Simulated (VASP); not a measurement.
# PtS2 under strain, part 4 of 4

How do the gap and the pressure of PtS2 answer to a change of volume or shape? All runs use LDA. Left out of this account: 1 further run (fields: a reference on another mesh). The start is a cell from a database of measured crystal structures.

VASP 6.6.1; LDA; plane waves and PAW (Pt, S).

Still holding for the runs below: Spin-orbit coupling is off here; with elements this heavy it splits and shifts levels by tenths of an eV or more.

So far, least gap on mesh and path (eV): step 2 (bands, cell as listed) 0.851; step 3 (cell volume +4.0 %) 0.793; step 4 (cell volume +8.0 %) 0.740; step 5 (bands, sheared, principal strains -2.2, -0.4, +2.7 %) 0.421; step 6 (cell volume -4.0 %) 0.908.

## 7. Bands, volume times 0.92

The cell is scaled evenly once more. A prediction first. A parabola through the 4 pressures of evenly scaled cells so far, P = 3.56 -164.8 t +360 t² GPa with t = ln(V/V₁) and V₁ the volume at scale 1, gives 19.80 GPa at t = -0.0834. A straight line through the gaps, 0.850 -1.43 t eV, gives 0.97 eV.

Contents of INCAR:

```
SYSTEM = PtS2
PREC = Accurate
ENCUT = 400
EDIFF = 1E-06
NELM = 100
ISMEAR = -1
SIGMA = 0.05
LREAL = .FALSE.
ALGO = Normal
GGA = CA
NBANDS = 24
LASPH = .TRUE.
LORBIT = 11
LWAVE = .FALSE.
LCHARG = .FALSE.
KPAR = 4
```

Contents of POSCAR:

```
PtS2
1.0
    3.4460767291      0.0000000000      0.0000000000
   -1.7230383645      2.9843899908      0.0000000000
    0.0000000000      0.0000000000      4.9006805776
Pt S
1 2
Direct
    0.0000000000      0.0000000000      0.0000000000
    0.3333333333      0.6666666667      0.2270000000
    0.6666666667      0.3333333333      0.7730000000
```

Contents of KPOINTS:

```
Automatic mesh
0
Gamma
8 8 5
0 0 0
```

Contents of KPOINTS_OPT:

```
Line mode
16
Line-mode
Reciprocal
  0.00000000   0.00000000   0.00000000 GAMMA
  0.50000000   0.00000000   0.00000000 M

  0.50000000   0.00000000   0.00000000 M
  0.33333333   0.33333333   0.00000000 K

  0.33333333   0.33333333   0.00000000 K
  0.00000000   0.00000000   0.00000000 GAMMA

  0.00000000   0.00000000   0.00000000 GAMMA
  0.00000000   0.00000000   0.50000000 A

  0.00000000   0.00000000   0.50000000 A
  0.50000000   0.00000000   0.50000000 L

  0.50000000   0.00000000   0.50000000 L
  0.33333333   0.33333333   0.50000000 H

  0.33333333   0.33333333   0.50000000 H
  0.00000000   0.00000000   0.50000000 A

  0.50000000   0.00000000   0.50000000 L
  0.50000000   0.00000000   0.00000000 M

  0.33333333   0.33333333   0.00000000 K
  0.33333333   0.33333333   0.50000000 H
```

PAW data sets: Pt and S (LDA family, release 64).

On the command line:

```sh
$ mpirun -np 4 vasp_std
```

Output:

```text
[... set-up lines as in an earlier step ...]
 entering main loop
       N       E                     dE             d eps       ncg     rms          rms(c)
DAV:   1     0.892400399869E+02    0.89240E+02   -0.86276E+03  1976   0.661E+02
DAV:   2    -0.152621301722E+02   -0.10450E+03   -0.99581E+02  2344   0.171E+02
DAV:   3    -0.192394255524E+02   -0.39773E+01   -0.39580E+01  2432   0.322E+01
DAV:   4    -0.192739919310E+02   -0.34566E-01   -0.34562E-01  2288   0.342E+00
DAV:   5    -0.192744933711E+02   -0.50144E-03   -0.50143E-03  2512   0.403E-01    0.242E+01
DAV:   6    -0.180268960903E+02    0.12476E+01   -0.37047E+00  2136   0.174E+01    0.140E+01
DAV:   7    -0.178642001257E+02    0.16270E+00   -0.71817E-01  2008   0.722E+00    0.683E+00
DAV:   8    -0.178157186746E+02    0.48481E-01   -0.51360E-02  2464   0.186E+00    0.844E-01
DAV:   9    -0.178147120019E+02    0.10067E-02   -0.56309E-03  2200   0.491E-01    0.204E-01
DAV:  10    -0.178147067046E+02    0.52973E-05   -0.37464E-04  2456   0.117E-01    0.123E-01
DAV:  11    -0.178147129270E+02   -0.62224E-05   -0.26469E-05  2304   0.366E-02    0.478E-02
DAV:  12    -0.178147119791E+02    0.94794E-06   -0.86423E-06  2424   0.206E-02
   1 F= -.17814712E+02 E0= -.17814709E+02  d E =-.619589E-05
 Start KPOINTS_OPT (optional k-point list driver)
k-point batch [1-40\144]
       N       E                     dE             ncg
DAV:   1     0.557642541572E+04   -0.17323E+05     1976
DAV:   2     0.150931937355E+04   -0.40671E+04     2448
DAV:   3     0.136841969470E+04   -0.14090E+03     2408
DAV:   4     0.136699713506E+04   -0.14226E+01     2392
DAV:   5     0.136697074097E+04   -0.26394E-01     2496
DAV:   6     0.136697008544E+04   -0.65553E-03     2384
DAV:   7     0.136697006708E+04   -0.18358E-04     2496
DAV:   8     0.136697006664E+04   -0.43866E-06     1840
[...]
k-point batch [121-144\144]
       N       E                     dE             ncg
DAV:   1     0.122243903384E+05   -0.14570E+05     1152
DAV:   2     0.973581170694E+04   -0.24886E+04     1464
DAV:   3     0.964834735848E+04   -0.87464E+02     1432
DAV:   4     0.964742936343E+04   -0.91800E+00     1408
DAV:   5     0.964741114912E+04   -0.18214E-01     1464
DAV:   6     0.964741067839E+04   -0.47073E-03     1440
DAV:   7     0.964741066513E+04   -0.13258E-04     1480
DAV:   8     0.964741066480E+04   -0.32425E-06     1120
```

Run time: 24 s. Hardware: 4 MPI ranks of AMD EPYC 7R43, shared host; peak memory 0.56 GiB; 92 s of CPU time.

OUTCAR, selected parts (step 7):

```text
   ENCUT  =  400.0 eV  29.40 Ry    5.42 a.u.   5.62  5.62  7.99*2*pi/ulx,y,z

   NELECT =      22.0000    total number of electrons

 E-fermi :   8.3186

 k-point     1 :       0.0000    0.0000    0.0000
  band No.  band energies     occupation
    ...
      7       3.3063      2.00000
      8       5.8781      2.00000
      9       6.6229      2.00000
     10       6.6229      2.00000
     11       7.6177      2.00000
     12      10.5177      0.00000
     13      10.5177      0.00000
     14      12.4092      0.00000
     15      14.0948      0.00000
     16      15.6454      0.00000
    ...

  Total        7.1875350      7.1875350      4.6060756      0.0000000      0.0000000     -0.0000000
  in kB      228.4828684    228.4828684    146.4214580      0.0000000      0.0000000     -0.0000000
  external PRESSURE =     201.1290649 kB  Pullay stress =       0.0000000 kB

 POSITION                                       TOTAL-FORCE (eV/Angst)
 -----------------------------------------------------------------------------------
      0.00000      0.00000      0.00000         0.000000      0.000000      0.000000
     -0.00000      1.98959      1.11245        -0.000000      0.000000      2.248436
      1.72304      0.99480      3.78823         0.000000      0.000000     -2.248436
 -----------------------------------------------------------------------------------
    total drift:                                0.000000     -0.000000     -0.000000

  FREE ENERGIE OF THE ION-ELECTRON SYSTEM (eV)
  ---------------------------------------------------
  free  energy   TOTEN  =       -17.8147119791 eV

  energy  without entropy=      -17.8147057832  energy(sigma->0) =      -17.81470888

[... 4 parts as in an earlier step ...]

[... 12 further parts left out ...]
```

Numbers from this step:

```yaml
free_energy_toten: -17.81 eV
fermi_energy: 8.319 eV
pressure: 20.11 GPa
least_gap_on_mesh_and_path: 0.9591 eV
least_direct_gap_on_mesh_and_path: 0.9870 eV
valence_top_at_k: 0, 0.125, 0.2
```

The electronic bands at the labelled points (eV, zero at the valence-band top; v1 is the highest filled band, c1 the lowest empty one):

| point | v4 | v3 | v2 | v1 | c1 | c2 | c3 | c4 |
| --- | --- | --- | --- | --- | --- | --- | --- | --- |
| Γ | -1.95 | -1.21 | -1.21 | -0.21 | 2.69 | 2.69 | 4.58 | 6.26 |
| 0.47 of the way | -3.25 | -1.57 | -1.53 | -0.55 | 1.56 | 2.51 | 5.46 | 8.02 |
| M | -3.73 | -3.62 | -3.40 | -2.43 | 1.92 | 3.17 | 5.70 | 6.36 |
| 0.47 of the way | -3.75 | -3.46 | -2.77 | -1.47 | 1.58 | 2.01 | 5.78 | 7.39 |
| K | -4.17 | -2.96 | -1.61 | -1.61 | 1.06 | 1.06 | 5.69 | 8.06 |
| 0.53 of the way | -3.43 | -2.00 | -1.76 | -0.15 | 1.50 | 2.06 | 6.47 | 6.99 |
| Γ | -1.95 | -1.21 | -1.21 | -0.21 | 2.69 | 2.69 | 4.58 | 6.26 |
| 0.47 of the way | -2.25 | -1.31 | -1.31 | -0.50 | 2.94 | 2.94 | 4.70 | 7.08 |
| A | -2.86 | -1.42 | -1.42 | -0.75 | 3.28 | 3.28 | 5.20 | 7.52 |
| 0.53 of the way | -3.21 | -1.50 | -1.49 | -0.97 | 1.28 | 2.12 | 5.45 | 7.16 |
| L | -3.66 | -3.40 | -2.98 | -1.46 | 2.24 | 2.74 | 5.16 | 5.54 |
| 0.47 of the way | -3.76 | -3.72 | -2.19 | -1.78 | 1.99 | 2.82 | 6.14 | 6.15 |
| H | -4.01 | -4.01 | -2.07 | -2.07 | 2.40 | 2.40 | 7.66 | 7.74 |
| 0.47 of the way | -3.37 | -1.73 | -1.45 | -1.32 | 1.24 | 1.92 | 6.86 | 6.95 |
| A | -2.86 | -1.42 | -1.42 | -0.75 | 3.28 | 3.28 | 5.20 | 7.52 |
| jump to L | -3.66 | -3.40 | -2.98 | -1.46 | 2.24 | 2.74 | 5.16 | 5.54 |
| 0.53 of the way | -3.66 | -3.59 | -3.16 | -2.02 | 2.39 | 2.72 | 5.02 | 5.99 |
| M | -3.73 | -3.62 | -3.40 | -2.43 | 1.92 | 3.17 | 5.70 | 6.36 |
| jump to K | -4.17 | -2.96 | -1.61 | -1.61 | 1.06 | 1.06 | 5.69 | 8.06 |
| 0.47 of the way | -4.15 | -3.37 | -1.84 | -1.84 | 1.64 | 1.64 | 6.43 | 8.01 |
| H | -4.01 | -4.01 | -2.07 | -2.07 | 2.40 | 2.40 | 7.66 | 7.74 |

Of the projections kept (Pt, S), the largest for each band there; the rest of the weight can lie on other orbitals:

| point | v4 | v3 | v2 | v1 | c1 | c2 | c3 | c4 |
| --- | --- | --- | --- | --- | --- | --- | --- | --- |
| Γ | Pt 0.81 | S 0.85 | S 0.85 | S 1.00 | S 0.56 | S 0.56 | Pt 0.50 | S 0.63 |
| M | Pt 1.00 | Pt 0.98 | S 0.87 | Pt 0.68 | Pt 0.61 | S 0.58 | Pt 0.70 | Pt 0.66 |
| K | Pt 1.00 | S 0.72 | Pt 0.62 | Pt 0.62 | Pt 0.62 | Pt 0.62 | Pt 0.82 | Pt 0.52 |
| Γ | Pt 0.81 | S 0.85 | S 0.85 | S 1.00 | S 0.56 | S 0.56 | Pt 0.50 | S 0.63 |
| A | S 0.99 | S 0.87 | S 0.87 | Pt 0.56 | S 0.56 | S 0.56 | Pt 0.76 | Pt 0.99 |
| L | Pt 0.97 | S 0.72 | Pt 0.79 | S 0.87 | S 0.53 | Pt 0.51 | S 0.61 | Pt 0.61 |

Force by atom:

| atom | x (eV/Å) | y (eV/Å) | z (eV/Å) | size |
| --- | --- | --- | --- | --- |
| Pt1 | 0.00 | 0.00 | 0.00 | 0.00 |
| S2 | 0.00 | 0.00 | 2.25 | 2.25 |
| S3 | 0.00 | 0.00 | -2.25 | 2.25 |

The gap is 0.96 eV, indirect. The direct gap lies only 0.028 eV higher. That is +0.11 eV from the cell as listed. The pressure is 20.11 GPa. The parabola predicted 19.80 GPa, -0.32 GPa off. The line predicted a gap of 0.97 eV, +0.01 eV off.

## 8. Bands, atoms displaced by up to 0.03 Å

The atoms are moved off their sites at random, as a crude picture of disorder.

INCAR is that of step 7.

Contents of POSCAR:

```
PtS2
1.0
    3.5432000000      0.0000000000      0.0000000000
   -1.7716000000      3.0685012107      0.0000000000
    0.0000000000      0.0000000000      5.0388000000
Pt S
1 2
Direct
    0.0087540000      0.0063790000      0.0003440000
    0.3370360000      0.6648930000      0.2231620000
    0.6658420000      0.3301000000      0.7725840000
```

KPOINTS is that of step 7.

KPOINTS_OPT is that of step 7.

On the command line:

```sh
$ mpirun -np 4 vasp_std
```

Output:

```text
[... set-up lines as in an earlier step ...]
 entering main loop
       N       E                     dE             d eps       ncg     rms          rms(c)
DAV:   1     0.864244928990E+02    0.86424E+02   -0.85073E+03  7984   0.655E+02
DAV:   2    -0.154773860049E+02   -0.10190E+03   -0.96948E+02  9752   0.166E+02
DAV:   3    -0.194809294645E+02   -0.40035E+01   -0.39828E+01  9848   0.319E+01
DAV:   4    -0.195172545064E+02   -0.36325E-01   -0.36321E-01  9288   0.346E+00
DAV:   5    -0.195178240564E+02   -0.56955E-03   -0.56954E-03 10112   0.428E-01    0.203E+01
DAV:   6    -0.183571807102E+02    0.11606E+01   -0.40348E+00  8296   0.179E+01    0.123E+01
DAV:   7    -0.181412933420E+02    0.21589E+00   -0.81722E-01  8032   0.773E+00    0.615E+00
DAV:   8    -0.180990507327E+02    0.42243E-01   -0.50578E-02 10200   0.160E+00    0.879E-01
DAV:   9    -0.180974464995E+02    0.16042E-02   -0.47465E-03  9176   0.484E-01    0.205E-01
DAV:  10    -0.180974741121E+02   -0.27613E-04   -0.40930E-04 10176   0.112E-01    0.106E-01
DAV:  11    -0.180974786847E+02   -0.45726E-05   -0.19503E-05  9208   0.382E-02    0.261E-02
DAV:  12    -0.180974787237E+02   -0.38972E-07   -0.33480E-06  9960   0.145E-02
   1 F= -.18097479E+02 E0= -.18097472E+02  d E =-.131853E-04
 Start KPOINTS_OPT (optional k-point list driver)
k-point batch [1-144\144]
       N       E                     dE             ncg
DAV:   1     0.185838411706E+05   -0.56707E+05     7048
DAV:   2     0.377545118146E+04   -0.14808E+05     8736
DAV:   3     0.321800712798E+04   -0.55744E+03     8800
DAV:   4     0.321223372001E+04   -0.57734E+01     8280
DAV:   5     0.321212211253E+04   -0.11161E+00     9008
DAV:   6     0.321211922387E+04   -0.28887E-02     8328
DAV:   7     0.321211914054E+04   -0.83326E-04     8992
DAV:   8     0.321211913842E+04   -0.21183E-05     6504
DAV:   9     0.321211913811E+04   -0.31051E-06     6320
```

The job ended after 53 s (4 MPI ranks; peak memory 1 GiB).

OUTCAR, selected parts (step 8):

```text
   NELECT =      22.0000    total number of electrons

 E-fermi :   7.0190

 k-point     1 :       0.0000    0.0000    0.0000
  band No.  band energies     occupation
    ...
      7       2.5630      2.00000
      8       4.8212      2.00000
      9       5.4577      2.00000
     10       5.4937      2.00000
     11       6.4482      1.99998
     12       9.0463      0.00000
     13       9.0921      0.00000
     14      11.2719      0.00000
     15      12.1526      0.00000
     16      14.4061      0.00000
    ...

  Total        1.5550726      1.5270163      1.4015644      0.1091563     -0.0368300     -0.1954719
  in kB       45.4791329     44.6586073     40.9896836      3.1923473     -1.0771181     -5.7167053
  external PRESSURE =      43.7091413 kB  Pullay stress =       0.0000000 kB

 POSITION                                       TOTAL-FORCE (eV/Angst)
 -----------------------------------------------------------------------------------
      0.01972      0.01957      0.00173        -0.205230     -0.537339     -0.253536
      0.01626      2.04022      1.12447         0.012543      0.253530      1.062684
      1.77441      1.01291      3.89290         0.192687      0.283809     -0.809147
 -----------------------------------------------------------------------------------
    total drift:                                0.000249      0.000005      0.000114

  FREE ENERGIE OF THE ION-ELECTRON SYSTEM (eV)
  ---------------------------------------------------
  free  energy   TOTEN  =       -18.0974787237 eV

  energy  without entropy=      -18.0974655385  energy(sigma->0) =      -18.09747213

[... 5 parts as in an earlier step ...]

[... 12 further parts left out ...]
```

This step gave:

| Quantity | Value |
| --- | --- |
| irreducible k-points | 162 |
| symmetry operations | 1 |
| free energy (TOTEN) | -18.10 eV |
| Fermi energy | 7.019 eV |
| pressure | 4.371 GPa |
| least gap on mesh and path | 0.8369 eV |
| least direct gap on mesh and path | 0.8862 eV |
| valence top at k | 0.08889, 0.08889, 0 |
| conduction bottom at k | 0.25, -0.25, 0.2 |
| least direct gap at k | 0.25, -0.25, 0.2 |

The electronic bands at the labelled points (eV, zero at the valence-band top; v1 is the highest filled band, c1 the lowest empty one):

| point | v4 | v3 | v2 | v1 | c1 | c2 | c3 | c4 |
| --- | --- | --- | --- | --- | --- | --- | --- | --- |
| Γ | -1.77 | -1.13 | -1.09 | -0.14 | 2.46 | 2.50 | 4.68 | 5.56 |
| 0.47 of the way | -3.00 | -1.43 | -1.39 | -0.49 | 1.48 | 2.29 | 5.50 | 7.45 |
| M | -3.34 | -3.29 | -3.00 | -2.32 | 1.78 | 2.83 | 5.43 | 6.39 |
| 0.47 of the way | -3.40 | -3.13 | -2.48 | -1.41 | 1.47 | 1.84 | 5.61 | 7.43 |
| K | -3.71 | -2.68 | -1.52 | -1.45 | 0.97 | 1.02 | 5.66 | 7.90 |
| 0.47 of the way | -3.22 | -2.09 | -1.81 | -0.23 | 1.26 | 1.98 | 6.11 | 7.26 |
| Γ | -1.77 | -1.13 | -1.09 | -0.14 | 2.46 | 2.50 | 4.68 | 5.56 |
| 0.53 of the way | -2.06 | -1.23 | -1.20 | -0.61 | 2.71 | 2.75 | 4.92 | 6.53 |
| A | -2.52 | -1.31 | -1.29 | -0.85 | 2.93 | 2.96 | 5.36 | 7.22 |
| 0.47 of the way | -2.89 | -1.32 | -1.24 | -0.70 | 1.14 | 2.03 | 5.57 | 7.22 |
| L | -3.32 | -3.12 | -2.72 | -1.35 | 2.08 | 2.33 | 5.35 | 5.39 |
| 0.47 of the way | -3.41 | -3.36 | -1.99 | -1.63 | 1.89 | 2.46 | 5.92 | 6.28 |
| H | -3.60 | -3.54 | -1.90 | -1.85 | 2.16 | 2.25 | 7.25 | 7.69 |
| 0.53 of the way | -3.02 | -1.38 | -1.17 | -0.93 | 0.96 | 1.87 | 6.43 | 6.94 |
| A | -2.52 | -1.31 | -1.29 | -0.85 | 2.93 | 2.96 | 5.36 | 7.22 |
| jump to L | -3.32 | -3.12 | -2.72 | -1.35 | 2.08 | 2.33 | 5.35 | 5.39 |
| 0.53 of the way | -3.32 | -3.26 | -2.83 | -1.91 | 2.14 | 2.48 | 4.94 | 6.05 |
| M | -3.34 | -3.29 | -3.00 | -2.32 | 1.78 | 2.83 | 5.43 | 6.39 |
| jump to K | -3.71 | -2.68 | -1.52 | -1.45 | 0.97 | 1.02 | 5.66 | 7.90 |
| 0.53 of the way | -3.69 | -3.12 | -1.75 | -1.69 | 1.61 | 1.68 | 6.45 | 7.84 |
| H | -3.60 | -3.54 | -1.90 | -1.85 | 2.16 | 2.25 | 7.25 | 7.69 |

Of the projections kept (Pt, S), the largest for each band there; the rest of the weight can lie on other orbitals:

| point | v4 | v3 | v2 | v1 | c1 | c2 | c3 | c4 |
| --- | --- | --- | --- | --- | --- | --- | --- | --- |
| Γ | Pt 0.81 | S 0.85 | S 0.86 | S 1.00 | S 0.55 | S 0.55 | Pt 0.55 | S 0.59 |
| M | Pt 0.89 | Pt 0.94 | S 0.82 | Pt 0.72 | Pt 0.58 | S 0.58 | Pt 0.70 | Pt 0.65 |
| K | Pt 1.00 | S 0.74 | Pt 0.63 | Pt 0.63 | Pt 0.61 | Pt 0.61 | Pt 0.77 | Pt 0.51 |
| Γ | Pt 0.81 | S 0.85 | S 0.86 | S 1.00 | S 0.55 | S 0.55 | Pt 0.55 | S 0.59 |
| A | S 0.99 | S 0.87 | S 0.88 | Pt 0.60 | S 0.55 | S 0.55 | Pt 0.73 | Pt 0.50 |
| L | Pt 0.98 | S 0.68 | Pt 0.81 | S 0.87 | S 0.53 | Pt 0.51 | Pt 0.61 | S 0.57 |

Force by atom:

| atom | x (eV/Å) | y (eV/Å) | z (eV/Å) | size |
| --- | --- | --- | --- | --- |
| Pt1 | -0.21 | -0.54 | -0.25 | 0.63 |
| S2 | 0.01 | 0.25 | 1.06 | 1.09 |
| S3 | 0.19 | 0.28 | -0.81 | 0.88 |

The gap is 0.84 eV, indirect. That is -0.01 eV from the cell as listed. The pressure is 4.37 GPa, and the symmetry operations fall from 12 to 1.

## 9. The runs together

| cell | mesh | pressure (GPa) | gap (eV) | direct gap (eV) |
| --- | --- | --- | --- | --- |
| cell as listed | 8×8×5 | 3.53 | 0.851 | 0.900 |
| volume times 1.04 | 8×8×5 | -2.33 | 0.793 | 0.861 |
| volume times 1.08 | 8×8×5 | -7.00 | 0.740 | 0.826 |
| sheared, principal strains -2.2, -0.4, +2.7 % | 8×8×5 | 2.93 | 0.421 | 0.723 |
| volume times 0.96 | 8×8×5 | 10.89 | 0.908 | 0.941 |
| volume times 0.92 | 8×8×5 | 20.11 | 0.959 | 0.987 |
| atoms displaced by up to 0.03 Å | 8×8×5 | 4.37 | 0.837 | 0.886 |

## 10. Results

- gap, cell as listed: 0.851 eV
- gap, volume times 1.04: 0.793 eV
- gap, volume times 1.08: 0.740 eV
- gap, sheared, principal strains -2.2, -0.4, +2.7 %: 0.421 eV
- gap, volume times 0.96: 0.908 eV
- gap, volume times 0.92: 0.959 eV
- gap, atoms displaced by up to 0.03 Å: 0.837 eV
- bulk modulus at the listed volume, shape and positions held: 166 GPa
- volume deformation potential of the gap: -1.43 eV

What this shows: At the listed volume the gap of PtS2 changes by -1.43 eV per unit of ln V, its volume deformation potential under even scaling. A real pressure also changes the shape of this cell, so no pressure coefficient follows. The band edges move to other points at some volumes, which this slope leaves out. The slope of pressure against ln V at the listed volume gives a bulk modulus of 166 GPa at fixed shape and positions, an upper bound since the atoms bear forces. With sheared, principal strains -2.2, -0.4, +2.7 %, the gap on the common mesh moves by -0.29 eV. With atoms displaced by up to 0.03 Å, the least gap on mesh and path moves by -0.01 eV. A cell with a path of its own may have its gap from unlike samples: sheared, principal strains -2.2, -0.4, +2.7 %. The atoms were not relaxed in the changed cells. Spin-orbit coupling is left out, and with elements this heavy it would split and shift bands near the edges, and it can change the kind of a small gap.

## A fault in the set-up: a gap that belongs to the k points

The run discussed here is from an earlier part, so its input isn't shown above.

The gap of the band run of PtS2 at LDA with a volume of 18.26 Å³ an atom is read on an 8×8×5 mesh and some extra points. That only samples the bands. Where the band edges lie between the points the gap comes out too wide, and bands that touch or cross can seem to have a gap. VASP doesn't warn of that.

Below, "first run" is the band run of PtS2 at LDA with a volume of 18.26 Å³ an atom, whose input and log are not printed here. The reruns are single points on the cell at which that run ended, with a narrow smearing, on meshes that are multiples of six and so hold the zone's halves and thirds. KPOINTS_OPT then adds 5×5×5 grids round the band edges found so far. The grids follow the edges, and get three times finer whenever they enclose them. Changes from the first run's INCAR to the rerun's:

```diff
-ISMEAR = -1
+ISMEAR = 0
-SIGMA = 0.05
+SIGMA = 0.01
```

The rerun's KPOINTS:

```
Automatic mesh
0
Gamma
18 18 12
0 0 0
```

The runs side by side:

| run | k mesh | extra k points | gap (eV) | direct gap (eV) | wall time |
| --- | --- | --- | --- | --- | --- |
| first run | 8×8×5 | 144 | 0.851 | 0.900 | 29 s on 4 ranks |
| the same again | 8×8×5 | 144 | 0.851 | 0.900 | 32 s on 4 ranks |
| test | 12×12×12 | 0 | 0.701 | 0.849 | 34 s on 4 ranks |
| test | 18×18×12 | 0 | 0.615 | 0.857 | 37 s on 4 ranks |
| test | 18×18×12 | 250 | 0.605 | 0.849 | 55 s on 4 ranks |
| test | 18×18×12 | 375 | 0.591 | 0.832 | 100 s on 4 ranks |
| test | 18×18×12 | 375 | 0.590 | 0.831 | 98 s on 4 ranks |
| rerun | 18×18×12 | 375 | 0.590 | 0.831 | 53 s on 4 ranks |

The last two rows agree within 0.001 eV, so the tabulated values have converged to about that. The first run was on 4 MPI ranks of AMD EPYC 7R43 (Zen 3), shared host. The later ones used another build of VASP 6.6.1, on AMD EPYC (Zen 3 and Zen 4) in virtual machines on shared hosts, so their times compare only roughly.

The gap is 0.590 eV, where the first sampling gave 0.851 eV. The valence top lies at (-0.001, 0.177, 0.157) and the conduction bottom at (-0.001, 0.285, 0.279), so the gap is indirect, 241 meV below the smallest direct one found. That replaces what is said above of this gap's size, kind and place. The search is local, so a pocket that none of the meshes came near could still be missed. Any other gap in this study is an upper bound in the same way, and wasn't redone in this section.

[Lines on the potential files, build, host, timing and source positions are cut from VASP's logs without a mark.]

[Logs are printed without paths, hosts, clocks, repeated set-up lines and the standing remarks that a program may print on its own settings, such as how far it seeks lower states.]

[Hosts, paths, dates, database ids (printed as entryN), source tags and the programs' standing remarks are cut or masked in the printed files.]

[In band tables of VASP the shares of atoms and orbitals are scaled to a sum of 1 inside the atoms' spheres.]
